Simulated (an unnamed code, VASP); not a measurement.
## SnGe: VASP beside the unnamed code

Aim: how closely do two programs agree when they are given the same cell, functional and k mesh? The cell is taken from a series of runs on this material, whose earlier steps may have relaxed, scaled, displaced or heated it; both programs get it as it stands.

Calculated with the unnamed code; plane waves, with VASP 6.6.1 beside it; PBEsol.

## Step 1: The structure

The cell holds 2 atoms: 1 Ge and 1 Sn. Its edges and angles: a = 4.300 Å, b = 4.364 Å, c = 25.300 Å, α = 90.0°, β = 90.0°, γ = 119.5°. Vacuum lies along c.

## Step 2: VASP: zone-centre phonons, PBEsol, pair 1

Second derivatives magnify differences that forces hide, and they need a tight electronic threshold.

Lines of VASP's logs that name or quote its potential files are left out.

Contents of INCAR:

```
SYSTEM = SnGe
PREC = Accurate
ENCUT = 500
EDIFF = 1E-08
NELM = 120
ISMEAR = 0
SIGMA = 0.01
LREAL = .FALSE.
ALGO = Normal
GGA = PS
NBANDS = 20
LORBIT = 11
LWAVE = .FALSE.
LCHARG = .FALSE.
ISIF = 2
LDIPOL = .TRUE.
IDIPOL = 3
DIPOL = 0.5 0.5 0.395
LVHAR = .TRUE.
IBRION = 8
LASPH = .TRUE.
GGA_COMPAT = .FALSE.
EFERMI = MIDGAP
NELMDL = -8
KPAR = 2
```

Contents of POSCAR:

```
SnGe
1.0
    4.2995433708      0.0000000000      0.0000000000
   -2.1497716854      3.7979840594      0.0000000000
    0.0000000000      0.0000000000     25.3000000000
Ge Sn
1 1
Direct
    0.3343225898      0.6686451795      0.4096941368
    0.6656774102      0.3313548205      0.3808196972
```

Contents of KPOINTS:

```
Automatic mesh
0
Gamma
9 9 1
0 0 0
```

The projector-augmented-wave data sets are Ge_d and Sn_d (PBE family, release 64).

Launch:

```console
$ mpirun -np 2 vasp_std
```

Numbers of over 12 decimals in the logs are rounded to 6 here.

The log of the run:

```text
[banner, memory and clock lines left out]
running    2 mpi-ranks, on    1 nodes
 distrk:  each k-point on    1 cores,    2 groups
 distr:  one band on    1 cores,    1 groups

 POSCAR found type information on POSCAR GeSn
 POSCAR found :  2 types and       2 ions
|                                                                             |
|               ----> ADVICE to this user running VASP <----                  |
|                                                                             |
|     You enforced a specific xc type in the INCAR file but a different       |
|     [... a line on the potential file left out ...]
|     I HOPE YOU KNOW WHAT YOU ARE DOING!                                     |
|                                                                             |

 LDA part: xc-table for (Slater+PW92), standard interpolation
 POSCAR, INCAR and KPOINTS ok, starting setup
 FFT: planning ... GRIDC
 FFT: planning ... GRID_SOFT
 FFT: planning ... GRID
 WAVECAR not read
 entering main loop
       N       E                     dE             d eps       ncg     rms          rms(c)
DAV:   1     0.163650192125E+03    0.16365E+03   -0.13131E+04  1200   0.119E+03
DAV:   2     0.815026385268E+01   -0.15550E+03   -0.15225E+03  1184   0.259E+02
DAV:   3    -0.771941790618E+01   -0.15870E+02   -0.15692E+02  1416   0.106E+02
DAV:   4    -0.821458228802E+01   -0.49516E+00   -0.49454E+00  1216   0.231E+01
DAV:   5    -0.823597950448E+01   -0.21397E-01   -0.21396E-01  1364   0.411E+00
DAV:   6    -0.823670017865E+01   -0.72067E-03   -0.72067E-03  1464   0.579E-01
DAV:   7    -0.823673393751E+01   -0.33759E-04   -0.33759E-04  1460   0.107E-01
DAV:   8    -0.823673480255E+01   -0.86504E-06   -0.86500E-06  1472   0.187E-02    0.299E+00
DAV:   9    -0.807207529890E+01    0.16466E+00   -0.27594E-01  1212   0.396E+00    0.168E+00
DAV:  10    -0.801118725982E+01    0.60888E-01   -0.13856E-01  1244   0.327E+00    0.321E-01
DAV:  11    -0.800896711590E+01    0.22201E-02   -0.22979E-02  1188   0.158E+00    0.152E-01
DAV:  12    -0.800786547885E+01    0.11016E-02   -0.26357E-03  1220   0.404E-01    0.628E-02
DAV:  13    -0.800742936653E+01    0.43611E-03   -0.45812E-04  1356   0.137E-01    0.365E-02
DAV:  14    -0.800738534679E+01    0.44020E-04   -0.43139E-04  1160   0.904E-02    0.214E-02
[...]
DAV:  21    -0.800815574286E+01   -0.33426E-04   -0.12054E-06   928   0.254E-03    0.415E-04
DAV:  22    -0.800817036504E+01   -0.14622E-04   -0.61158E-07   980   0.224E-03    0.153E-04
DAV:  23    -0.800817306384E+01   -0.26988E-05   -0.56581E-08  1060   0.114E-03    0.113E-04
DAV:  24    -0.800817407193E+01   -0.10081E-05   -0.17539E-08   984   0.594E-04    0.281E-05
DAV:  25    -0.800817433910E+01   -0.26717E-06   -0.34864E-09  1056   0.244E-04    0.169E-05
DAV:  26    -0.800817439604E+01   -0.56933E-07    0.22444E-10   976   0.118E-04    0.101E-05
DAV:  27    -0.800817441865E+01   -0.22612E-07    0.52634E-10   980   0.947E-05    0.400E-06
DAV:  28    -0.800817442398E+01   -0.53315E-08    0.75815E-10   856   0.529E-05
   1 F= -.80081744E+01 E0= -.80081744E+01  d E =-.765839E-52
 Linear response reoptimize wavefunctions to high precision
DAV:   1    -0.800817442614E+01   -0.21573E-08    0.78931E-10   856   0.372E-05
DAV:   2    -0.800817442612E+01    0.18190E-10    0.81239E-10   820   0.219E-05
 Linear response DOF=           6
 Linear response progress:
  Degree of freedom:   1/  6
       N       E                     dE             d eps       ncg     rms          rms(c)
RMM:   1    -0.188306239030E+00   -0.18831E+00    0.73059E+00  2253   0.422E+01
RMM:   2    -0.195967196300E+00   -0.76610E-02   -0.15738E-02  3004   0.981E-01    0.680E-02
RMM:   3    -0.196121217265E+00   -0.15402E-03   -0.20895E-03  3260   0.360E-01    0.392E-02
RMM:   4    -0.196134637765E+00   -0.13421E-04   -0.29409E-04  3361   0.145E-01    0.789E-03
RMM:   5    -0.196162117917E+00   -0.27480E-04   -0.45544E-05  3398   0.576E-02    0.383E-03
RMM:   6    -0.196192934630E+00   -0.30817E-04   -0.75766E-06  3394   0.217E-02    0.717E-04
RMM:   7    -0.196193145428E+00   -0.21080E-06   -0.19434E-06  3356   0.984E-03    0.522E-04
RMM:   8    -0.196195575753E+00   -0.24303E-05   -0.31785E-07  3454   0.441E-03    0.157E-04
RMM:   9    -0.196194481125E+00    0.10946E-05   -0.67528E-08  3388   0.228E-03    0.149E-04
[...]
first order change of Fermi-energy   0.10409E-01
 force on displaced ion       1 direction 2 :  -0.000  -8.533  -0.090
 Linear response progress:
  Degree of freedom:   3/  6
       N       E                     dE             d eps       ncg     rms          rms(c)
RMM:   1    -0.197144504078E+00   -0.19714E+00    0.85338E+00  1380   0.461E+01
RMM:   2    -0.205048543639E+00   -0.79040E-02   -0.15241E-02  1953   0.970E-01    0.227E-01
RMM:   3    -0.197760048057E+00    0.72885E-02   -0.11036E-02  1831   0.689E-01    0.527E-02
RMM:   4    -0.197606028580E+00    0.15402E-03   -0.12058E-03  1837   0.355E-01    0.377E-02
RMM:   5    -0.197688629124E+00   -0.82601E-04   -0.40727E-04  2046   0.170E-01    0.244E-02
RMM:   6    -0.197944756446E+00   -0.25613E-03   -0.75060E-05  1933   0.721E-02    0.764E-03
RMM:   7    -0.198044501811E+00   -0.99745E-04   -0.17714E-05  1925   0.291E-02    0.671E-03
RMM:   8    -0.198167789072E+00   -0.12329E-03   -0.17537E-05  2021   0.164E-02    0.213E-03
[...]
RMM:   5    -0.219723891108E+00   -0.11803E-04   -0.28511E-04  3296   0.152E-01    0.876E-03
RMM:   6    -0.219742117003E+00   -0.18226E-04   -0.74921E-05  3555   0.833E-02    0.468E-03
RMM:   7    -0.219756965483E+00   -0.14848E-04   -0.23457E-05  3457   0.412E-02    0.238E-03
RMM:   8    -0.219763001954E+00   -0.60365E-05   -0.81809E-06  3632   0.211E-02    0.149E-03
RMM:   9    -0.219764592222E+00   -0.15903E-05   -0.33605E-06  3557   0.111E-02    0.145E-03
RMM:  10    -0.219765913218E+00   -0.13210E-05   -0.14483E-06  3608   0.590E-03    0.124E-03
RMM:  11    -0.219771358460E+00   -0.54452E-05   -0.78973E-07  3442   0.307E-03    0.158E-04
RMM:  12    -0.219771700719E+00   -0.34226E-06   -0.59232E-07  3445   0.168E-03    0.176E-04
RMM:  13    -0.219771311532E+00    0.38919E-06   -0.49050E-07  3577   0.905E-04    0.726E-05
RMM:  14    -0.219771263776E+00    0.47757E-07   -0.28938E-07  3537   0.472E-04    0.628E-05
RMM:  15    -0.219771189903E+00    0.73873E-07   -0.20003E-07  3342   0.267E-04    0.302E-05
RMM:  16    -0.219771083293E+00    0.10661E-06   -0.14961E-07  3381   0.155E-04    0.359E-05
RMM:  17    -0.219771113065E+00   -0.29772E-07   -0.10605E-07  3460   0.848E-05    0.345E-05
RMM:  18    -0.219771140485E+00   -0.27420E-07   -0.55734E-08  3409   0.518E-05    0.386E-05
RMM:  19    -0.219771203073E+00   -0.62588E-07   -0.32224E-08  3377   0.363E-05    0.314E-05
RMM:  20    -0.219771283817E+00   -0.80744E-07   -0.14675E-08  3338   0.278E-05    0.169E-05
RMM:  21    -0.219771345795E+00   -0.61977E-07   -0.84843E-09  3371   0.242E-05    0.767E-06
RMM:  22    -0.219771371979E+00   -0.26185E-07   -0.34353E-09  3231   0.214E-05    0.378E-06
RMM:  23    -0.219771383724E+00   -0.11745E-07   -0.28236E-09  3143   0.202E-05    0.199E-06
RMM:  24    -0.219771393360E+00   -0.96356E-08   -0.52691E-10  3042   0.197E-05    0.143E-07
 first order change of Fermi-energy   0.47070E-03
 force on displaced ion       2 direction 1 :  -8.704  -0.057  -0.001
 Linear response progress:
  Degree of freedom:   5/  6
       N       E                     dE             d eps       ncg     rms          rms(c)
RMM:   1    -0.214106840684E+00   -0.21411E+00    0.39969E-01  1151   0.868E+00
RMM:   2    -0.219732100031E+00   -0.56253E-02   -0.24413E-02  1800   0.135E+00    0.994E-02
RMM:   3    -0.219993660584E+00   -0.26156E-03   -0.45520E-03  2046   0.632E-01    0.354E-02
RMM:   4    -0.220014712059E+00   -0.21051E-04   -0.10097E-03  2092   0.319E-01    0.215E-02
RMM:   5    -0.220028487472E+00   -0.13775E-04   -0.27960E-04  1999   0.154E-01    0.862E-03
RMM:   6    -0.220047324663E+00   -0.18837E-04   -0.77737E-05  2178   0.837E-02    0.474E-03
RMM:   7    -0.220060513147E+00   -0.13188E-04   -0.21097E-05  2127   0.421E-02    0.277E-03
RMM:   8    -0.220069166085E+00   -0.86529E-05   -0.63357E-06  2097   0.218E-02    0.123E-03
RMM:   9    -0.220070577871E+00   -0.14118E-05   -0.15157E-06  2110   0.114E-02    0.117E-03
RMM:  10    -0.220072891868E+00   -0.23140E-05   -0.49879E-07  2134   0.615E-03    0.731E-04
RMM:  11    -0.220075781587E+00   -0.28897E-05   -0.13540E-07  2192   0.321E-03    0.166E-04
RMM:  12    -0.220076422951E+00   -0.64136E-06   -0.10559E-07  2140   0.170E-03    0.110E-04
RMM:  13    -0.220077075418E+00   -0.65247E-06   -0.86538E-08  2129   0.925E-04    0.147E-05
RMM:  14    -0.220077301701E+00   -0.22628E-06   -0.55156E-08  2152   0.502E-04    0.164E-05
RMM:  15    -0.220077339495E+00   -0.37794E-07   -0.46993E-08  2075   0.271E-04    0.100E-05
RMM:  16    -0.220077353763E+00   -0.14268E-07   -0.29766E-09  2138   0.152E-04    0.142E-05
RMM:  17    -0.220077484640E+00   -0.13088E-06    0.15110E-09  2096   0.895E-05    0.103E-05
RMM:  18    -0.220077470545E+00    0.14095E-07    0.14831E-09  2072   0.576E-05    0.384E-06
RMM:  19    -0.220077587311E+00   -0.11677E-06    0.77942E-09  2003   0.425E-05    0.115E-05
RMM:  20    -0.220077560210E+00    0.27101E-07    0.86687E-09  1984   0.313E-05    0.639E-06
RMM:  21    -0.220077559321E+00    0.88918E-09    0.53243E-09  1880   0.260E-05    0.585E-06
 first order change of Fermi-energy  -0.11394E-01
 force on displaced ion       2 direction 2 :  -0.000  -8.560  -0.080
 Linear response progress:
  Degree of freedom:   6/  6
       N       E                     dE             d eps       ncg     rms          rms(c)
RMM:   1    -0.225295991211E+00   -0.22530E+00    0.93153E-01  1155   0.111E+01
RMM:   2    -0.231593470691E+00   -0.62975E-02   -0.34798E-02  1890   0.173E+00    0.224E-01
RMM:   3    -0.224360011474E+00    0.72335E-02   -0.11910E-02  1792   0.852E-01    0.547E-02
RMM:   4    -0.224126323465E+00    0.23369E-03   -0.21259E-03  1868   0.466E-01    0.420E-02
RMM:   5    -0.224314966914E+00   -0.18864E-03   -0.60393E-04  2016   0.208E-01    0.214E-02
RMM:   6    -0.224583036614E+00   -0.26807E-03   -0.98250E-05  1975   0.900E-02    0.106E-02
RMM:   7    -0.224759917397E+00   -0.17688E-03   -0.28632E-05  2152   0.435E-02    0.719E-03
RMM:   8    -0.224942688041E+00   -0.18277E-03   -0.23983E-05  1843   0.268E-02    0.374E-03
RMM:   9    -0.224968244360E+00   -0.25556E-04   -0.12822E-05  1972   0.127E-02    0.157E-03
RMM:  10    -0.224985348002E+00   -0.17104E-04   -0.29515E-06  1855   0.686E-03    0.102E-03
RMM:  11    -0.224980198016E+00    0.51500E-05   -0.64446E-06  1832   0.524E-03    0.439E-04
RMM:  12    -0.224972670403E+00    0.75276E-05   -0.86509E-07  1941   0.250E-03    0.287E-04
RMM:  13    -0.224966022607E+00    0.66478E-05   -0.54768E-07  1889   0.197E-03    0.131E-04
RMM:  14    -0.224965075537E+00    0.94707E-06   -0.70157E-08  2058   0.761E-04    0.109E-04
[...]
RMM:  18    -0.224963656693E+00   -0.21661E-06    0.32299E-10  1893   0.124E-04    0.233E-05
RMM:  19    -0.224963928665E+00   -0.27197E-06    0.65084E-09  1886   0.668E-05    0.589E-06
RMM:  20    -0.224964582998E+00   -0.65433E-06    0.34056E-09  2040   0.849E-05    0.454E-06
RMM:  21    -0.224964810476E+00   -0.22748E-06    0.25953E-09  1879   0.460E-05    0.602E-06
RMM:  22    -0.224964961911E+00   -0.15144E-06   -0.55165E-09  1993   0.431E-05    0.200E-06
RMM:  23    -0.224964992504E+00   -0.30592E-07   -0.75378E-11  1968   0.296E-05    0.138E-06
RMM:  24    -0.224965009733E+00   -0.17229E-07    0.17185E-09  1890   0.264E-05    0.592E-07
RMM:  25    -0.224965007646E+00    0.20872E-08    0.18876E-10  1936   0.225E-05    0.279E-07
 first order change of Fermi-energy   0.23519E+00
 force on displaced ion       2 direction 3 :  -0.000  -0.060  -5.878
 Linear response finished
```

Parts of OUTCAR (step 2):

```text
ion  position               nearest neighbor table
   1  0.334  0.669  0.410-   2 2.61   2 2.61   2 2.62
   2  0.666  0.331  0.381-   1 2.61   1 2.61   1 2.62

  LATTYP: Found a base centered orthorhombic cell.
 ALAT       =     4.2995433708
 B/A-ratio  =     1.7666918237
 C/A-ratio  =     5.8843458056

 Subroutine GETGRP returns: Found  2 space group operations
 (whereof  2 operations were pure point group operations)

The static configuration has the point symmetry C_1h.

 Found     25 irreducible k-points:

   k-points           NKPTS =     25   k-points in BZ     NKDIM =     25   number of bands    NBANDS=     20

   dimension x,y,z NGX =    32 NGY =   32 NGZ =  192
   dimension x,y,z NGXF=    64 NGYF=   64 NGZF=  384

   ENCUT  =  500.0 eV  36.75 Ry    6.06 a.u.   7.84  7.96 46.13*2*pi/ulx,y,z

   NELECT =      28.0000    total number of electrons

 k-points in reciprocal lattice and weights: Automatic mesh
   0.00000000  0.00000000  0.00000000       0.012
   0.11111111  0.00000000  0.00000000       0.049
   0.22222222 -0.00000000  0.00000000       0.049
   0.33333333  0.00000000  0.00000000       0.049
   0.44444444 -0.00000000  0.00000000       0.049
   0.00000000  0.11111111  0.00000000       0.025
   0.11111111  0.11111111  0.00000000       0.049
   0.22222222  0.11111111  0.00000000       0.049
   0.33333333  0.11111111  0.00000000       0.049
[...]
0.00000000  0.44444444  0.00000000       0.025
   0.11111111  0.44444444  0.00000000       0.025

 dipolmoment           0.000000      0.000000      0.023104 electrons x Angstroem

 average (electrostatic) potential at core
       1 -81.7989       2-109.7518

  Total       -0.3213050     -0.8188837     -0.0250909      0.0000000     -0.0011905      0.0000000
  in kB       -1.2460403     -3.1756806     -0.0973042      0.0000000     -0.0046170      0.0000000
  external PRESSURE =      -1.5063417 kB  Pullay stress =       0.0000000 kB

  energy-cutoff  :      500.00
  volume of cell :      413.14
      direct lattice vectors                 reciprocal lattice vectors
     4.299543371  0.000000000  0.000000000     0.232582838  0.131648788  0.000000000
    -2.149771685  3.797984059  0.000000000     0.000000000  0.263297577  0.000000000
     0.000000000  0.000000000 25.300000000     0.000000000  0.000000000  0.039525692

 POSITION                                       TOTAL-FORCE (eV/Angst)
 -----------------------------------------------------------------------------------
      0.00000      2.53950     10.36526         0.000000     -0.001619      0.000404
      2.14977      1.25848      9.63474        -0.000000      0.001619     -0.000404
 -----------------------------------------------------------------------------------
    total drift:                                0.000003     -0.002028     -0.000756

 Eigenvectors and eigenvalues of the dynamical matrix
 ----------------------------------------------------

   1 f  =    6.867940 THz    43.152537 2PiTHz  229.089807 cm-1    28.403503 meV
             X         Y         Z           dx          dy          dz
      0.000000  2.539504 10.365262     0.787460   -0.000000   -0.000000
      2.149772  1.258480  9.634738    -0.616366    0.000000    0.000000

   2 f  =    6.808257 THz    42.777541 2PiTHz  227.099011 cm-1    28.156676 meV
             X         Y         Z           dx          dy          dz
      0.000000  2.539504 10.365262     0.000000    0.787139    0.011916
      2.149772  1.258480  9.634738    -0.000000   -0.616578   -0.010115

   3 f  =    4.126923 THz    25.930220 2PiTHz  137.659326 cm-1    17.067573 meV
             X         Y         Z           dx          dy          dz
      0.000000  2.539504 10.365262     0.000000    0.011110   -0.498638
      2.149772  1.258480  9.634738     0.000000   -0.009672    0.866685

   4 f/i=    0.002733 THz     0.017171 2PiTHz    0.091159 cm-1     0.011302 meV
             X         Y         Z           dx          dy          dz
      0.000000  2.539504 10.365262     0.616366    0.000000    0.000000
      2.149772  1.258480  9.634738     0.787460    0.000000    0.000000

   5 f/i=    0.005198 THz     0.032661 2PiTHz    0.173389 cm-1     0.021498 meV
             X         Y         Z           dx          dy          dz
      0.000000  2.539504 10.365262     0.000000   -0.616653   -0.001273
      2.149772  1.258480  9.634738     0.000000   -0.787233   -0.001613

   6 f/i=    1.672050 THz    10.505801 2PiTHz   55.773587 cm-1     6.915040 meV
             X         Y         Z           dx          dy          dz
      0.000000  2.539504 10.365262    -0.000000    0.005336   -0.866728
      2.149772  1.258480  9.634738    -0.000000   -0.001756   -0.498750

 ELASTIC MODULI CONTR FROM IONIC RELAXATION (kBar)
 Direction    XX          YY          ZZ          XY          YZ          ZX
 --------------------------------------------------------------------------------
 XX         -39.9500     -4.8767    -23.1367      0.0000    -13.6813      0.0000
 YY          -4.8767    -35.1348    -22.0549      0.0000     12.1157      0.0000
 ZZ         -23.1367    -22.0549    -24.1064      0.0000     -0.2479      0.0000
 XY           0.0000      0.0000      0.0000    -15.1460      0.0000    -16.9201
 YZ         -13.6813     12.1157     -0.2479      0.0000    -10.1876      0.0000
 ZX           0.0000      0.0000      0.0000    -16.9201      0.0000    -18.9020
 --------------------------------------------------------------------------------

 vacuum level on the upper side and lower side of the slab         1.425         1.169
```

The gap is read on the k-mesh alone, so it is an upper bound where the band edges lie off the mesh. Energies printed during the response cycles are not total energies of the cell. The PAW data sets were made with PBE, which is usual practice but a small mismatch for other functionals.

## Correction: the dipole correction in a response run

The input of VASP's phonon run in step 2 combines linear response (IBRION = 8) with the dipole correction (LDIPOL). VASP doesn't warn of that, but in this version the combination can spoil the modes that move atoms along the normal. The modes show it: a free slab can be moved in any direction at no cost, so three of them must be zero, yet only two lie within 10 cm⁻¹ of zero.

The rerun leaves the dipole correction out. Changes to INCAR:

```diff
-LDIPOL = .TRUE.
-IDIPOL = 3
-DIPOL = 0.5 0.5 0.395
-LVHAR = .TRUE.
-KPAR = 2
+KPAR = 4
```

KPAR shares the k points among the ranks. The runs of the test:

| run | LDIPOL |
| --- | --- |
| first run | on |
| rerun | off |
| finite displacements | on |

The modes in cm⁻¹, with imaginary ones negative and each column sorted, so that a row need not be the same vibration throughout:

| no. | first run | rerun | finite displacements |
| --- | --- | --- | --- |
| 1 | -55.8 | -0.4 | -0.2 |
| 2 | -0.2 | -0.1 | 0.0 |
| 3 | -0.1 | -0.1 | 0.0 |
| 4 | 137.7 | 140.1 | 140.3 |
| 5 | 227.1 | 227.1 | 227.1 |
| 6 | 229.1 | 229.1 | 229.1 |

Finite displacements (IBRION = 6) are an independent check, and do work with the dipole correction. Row by row, the rerun and that check differ by at most 0.2 cm⁻¹. The first run was on 2 MPI ranks of AMD EPYC 9R45 (Zen 5), shared host. The new runs used another build of VASP 6.6.1, on 4 MPI ranks of AMD EPYC (Zen 3) in a virtual machine, shared host.

Row by row, the first run and the rerun differ most at no. 1 (-55.8 against -0.4 cm⁻¹). The new values replace the first ones. The other numbers above are still those of the first settings.

[end of part 1 of 2]

[Lines on the potential files, build, host, timing and source positions are cut from VASP's logs without a mark.]

[Logs are printed without paths, hosts, clocks, repeated set-up lines and the standing remarks that a program may print on its own settings, such as how far it seeks lower states.]

[Hosts, paths, dates, database ids (printed as entryN), source tags and the programs' standing remarks are cut or masked in the printed files.]

[VASP runs that did not converge can be left out without a line of their own.]
